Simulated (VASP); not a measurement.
Write the native input for VASP 6.6.1 that does the following.

* Task: G0W0 quasiparticle levels
* Functional: PBE
* Potentials or basis: VASP PAW PBE potentials, release 64 (Pb_d_GW, Te_GW)
* Cutoff: 500 eV
* k mesh: 5 × 5 × 5
* Occupations: gaussian, width 0.01 eV
* Spin: no spin polarisation
* Cutoff of the response function: 100
* Frequency points: 64
* Empty bands: 227
* GW scheme: G0W0
* GW iterations: 1
* Further INCAR settings: ALGO = EVGW0; EDIFF = 1e-08; NBANDS = 238

The system is TePb.

```
Pb Te
1.0
     0.00000    3.23100    3.23100
     3.23100    0.00000    3.23100
     3.23100    3.23100    0.00000
Pb Te
1 1
Cartesian
  0.0000 0.0000 0.0000
  3.2310 3.2310 3.2310
```

One way to write it, as run:

POSCAR

```
TePb
1.0
    0.0000000000      3.2310000000      3.2310000000
    3.2310000000      0.0000000000      3.2310000000
    3.2310000000      3.2310000000      0.0000000000
Pb Te
1 1
Direct
    0.0000000000      0.0000000000      0.0000000000
    0.5000000000      0.5000000000      0.5000000000
```

INCAR.step1

```
ALGO     = Normal         # electronic algorithm
EDIFF    = 1E-8           # SCF threshold, eV
ENCUT    = 500            # plane-wave cutoff, eV
GGA      = PE             # functional
ISMEAR   = 0              # smearing method
LASPH    = T              # aspherical terms in the spheres
LCHARG   = F              # write CHGCAR
LREAL    = F              # projectors in reciprocal space
LWAVE    = T              # write WAVECAR
NELM     = 100            # most SCF steps
PREC     = Accurate       # precision mode
SIGMA    = 0.01           # smearing width, eV
```

INCAR.step2

```
ALGO     = Exact          # electronic algorithm
EDIFF    = 1E-8           # SCF threshold, eV
ENCUT    = 500            # plane-wave cutoff, eV
GGA      = PE             # functional
ISMEAR   = 0              # smearing method
ISTART   = 1            
LASPH    = T              # aspherical terms in the spheres
LCHARG   = F              # write CHGCAR
LOPTICS  = T              # frequency-dependent dielectric function
LREAL    = F              # projectors in reciprocal space
LWAVE    = T              # write WAVECAR
NBANDS   = 238            # bands
NELM     = 1              # most SCF steps
PREC     = Accurate       # precision mode
SIGMA    = 0.01           # smearing width, eV
```

INCAR.step3

```
ALGO     = EVGW0          # electronic algorithm
EDIFF    = 1E-8           # SCF threshold, eV
ENCUT    = 500            # plane-wave cutoff, eV
ENCUTGW  = 100            # cutoff of the response function
GGA      = PE             # functional
ISMEAR   = 0              # smearing method
ISTART   = 1            
LASPH    = T              # aspherical terms in the spheres
LCHARG   = F              # write CHGCAR
LREAL    = F              # projectors in reciprocal space
LWAVE    = F              # write WAVECAR
NBANDS   = 238            # bands
NBANDSGW = 19           
NELMGW   = 1            
NOMEGA   = 64             # frequency points
PREC     = Accurate       # precision mode
PRECFOCK = Fast         
SIGMA    = 0.01           # smearing width, eV
```

KPOINTS

```
k-points
0
Gamma
  5 5 5
```

Potentials or basis: VASP PAW PBE potentials, release 64 (Pb_d_GW, Te_GW).

Command:

```console
$ cat potpaw_PBE.64/Pb_d_GW/POTCAR potpaw_PBE.64/Te_GW/POTCAR > POTCAR
$ cp INCAR.step1 INCAR
$ mpirun -np 1 vasp_std > vasp.out
$ cp INCAR.step2 INCAR
$ mpirun -np 1 vasp_std > vasp.out
$ cp INCAR.step3 INCAR
$ mpirun -np 1 vasp_std > vasp.out
```

Wall time 22 min on 1 thread of Intel(R) Xeon(R) Platinum 8559C (Emerald Rapids) (shared host), peak memory 1.2 GiB.

Refining the calculation:

There is a warning in the output of the VASP run above:

```
Automatic setting of frequency mesh for GW failed. Frequency mesh
properly not suitable for determining QP energies. Consider
increasing number of kpoints.
```

The frequency grid, with NOMEGA = 64 and OMEGAMAX left to VASP, is too coarse for a Kohn–Sham gap of 1.21 eV. The warning speaks of k-points, but it appears when OMEGAMAX/NOMEGA is more than about half the Kohn–Sham gap, and a denser frequency grid ends it on the same k mesh.

The run was repeated with these lines in the INCAR, all else as before:

```
NOMEGA = 96
OMEGAMAX = 30
```

The warning no longer appears. A third run, with NOMEGA = 192, tests whether that is enough.

|  | first run | second run | third run |
| --- | --- | --- | --- |
| quasiparticle gap (eV) | 1.82 | 1.45 | 1.43 |
| least direct quasiparticle gap (eV) | 1.85 | 1.50 | 1.48 |

The coarse grid made the gap 0.37 eV wider than the second run's. Refining further moves it by only 0.02 eV, so about 1.43 eV is the value to keep from these settings. The k mesh, the bands and the response cutoff are unchanged, so this says nothing about their convergence.

All runs used VASP 6.6.1, the later ones in a build with local bug fixes that don't change this comparison. The second took 23 min on one core of an Intel Xeon 6975P-C, on a shared host.
